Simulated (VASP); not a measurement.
# BAs: dielectric tensor with r2SCAN

BAs:

```
B As
1.0
     0.00000    2.43970    2.43970
     2.43970    0.00000    2.43970
     2.43970    2.43970    0.00000
B As
1 1
Direct
  0.00000 0.00000 0.00000
  0.25000 0.25000 0.25000
```

This cell differs from its parent crystal: strain +2.0%.

- Program: VASP 6.6.1
- Task: dielectric tensor
- Functional: r2SCAN
- Potentials or basis: VASP PAW PBE potentials, release 64 (B, As)
- Cutoff: 520 eV
- k mesh: 8 × 8 × 8
- Occupations: gaussian, width 0.01 eV
- Spin: no spin polarisation
- Dipole correction: no
- Further INCAR settings: ALGO = Normal; EDIFF = 1e-08

The band gap on the k mesh is 1.44 eV (least direct gap 3.38 eV). The electronic dielectric tensor (diagonal) is 9.44 and the born charges (mean of the diagonal) is B -0.21; As +0.21 e.

Levels at points of the mesh, in eV from the valence-band top:
| k point | band 1 | band 2 | band 3 | band 4 | band 5 | band 6 | band 7 | band 8 |
| --- | --- | --- | --- | --- | --- | --- | --- | --- |
| (0.00, 0.00, 0.00) | -15.57 | 0.00 | 0.00 | 0.00 | 3.38 | 3.38 | 3.38 | 4.32 |
| (0.50, 0.00, 0.00) | -12.78 | -8.77 | -1.82 | -1.82 | 2.60 | 4.99 | 4.99 | 9.42 |
| (0.50, 0.50, 0.00) | -11.45 | -8.70 | -4.04 | -4.04 | 1.69 | 1.75 | 11.54 | 11.54 |

Electronic dielectric tensor:
```
9.44 0.00 0.00
0.00 9.44 0.00
0.00 0.00 9.44
```

Born effective charge tensors (e):
atom 1, B
```
-0.21  0.00  0.00
 0.00 -0.21  0.00
 0.00  0.00 -0.21
```
atom 2, As
```
0.21 0.00 0.00
0.00 0.21 0.00
0.00 0.00 0.21
```

Dipole moments of the cell (e·Å, modulo the quantum; the electronic one includes what the last applied field induces): ionic 6.099, 6.099, 6.099; electronic 0.004, 0.004, 0.018

Run time: 18 min on 1 thread of Intel(R) Xeon(R) 6975P-C (Granite Rapids), on a shared host, peak memory 0.32 GiB.

Caveat: the cell differs from its parent crystal (strain +2.0%). A k mesh can miss the band edges.

A closer look at the VASP input:

The output of the VASP run above holds a warning:

```
One or more components of EFIELD_PEAD are too large for comfort. In
all probability, you are too near to the onset of Zener tunneling.
Possible SOLUTIONS:
) Choose a smaller electric field.
) Use a less dense grid of k-points.
```

The finite field is too strong for this gap and k mesh. Near the onset of Zener tunnelling the polarised state is no longer stable, and the response needn't be linear. A weaker field also needs a tight EDIFF, as the signal shrinks with it.

So the calculation was run again with this line in the INCAR, all else as before:

```
EFIELD_PEAD = 0.002 0.002 0.002
```

The warning no longer appears.

|  | first run | second run |
| --- | --- | --- |
| electronic dielectric constant, mean of the diagonal | 9.44 | 9.39 |

Here the values hardly move, which could only be known by checking.

Both runs used VASP 6.6.1, the later one in a build with local bug fixes. The second took 15 min on one core of an Intel Xeon Platinum 8375C, on a shared host.

The run was launched with:

```sh
cat potpaw_PBE.64/B/POTCAR potpaw_PBE.64/As/POTCAR > POTCAR
mpirun -np 1 vasp_std > vasp.out
```
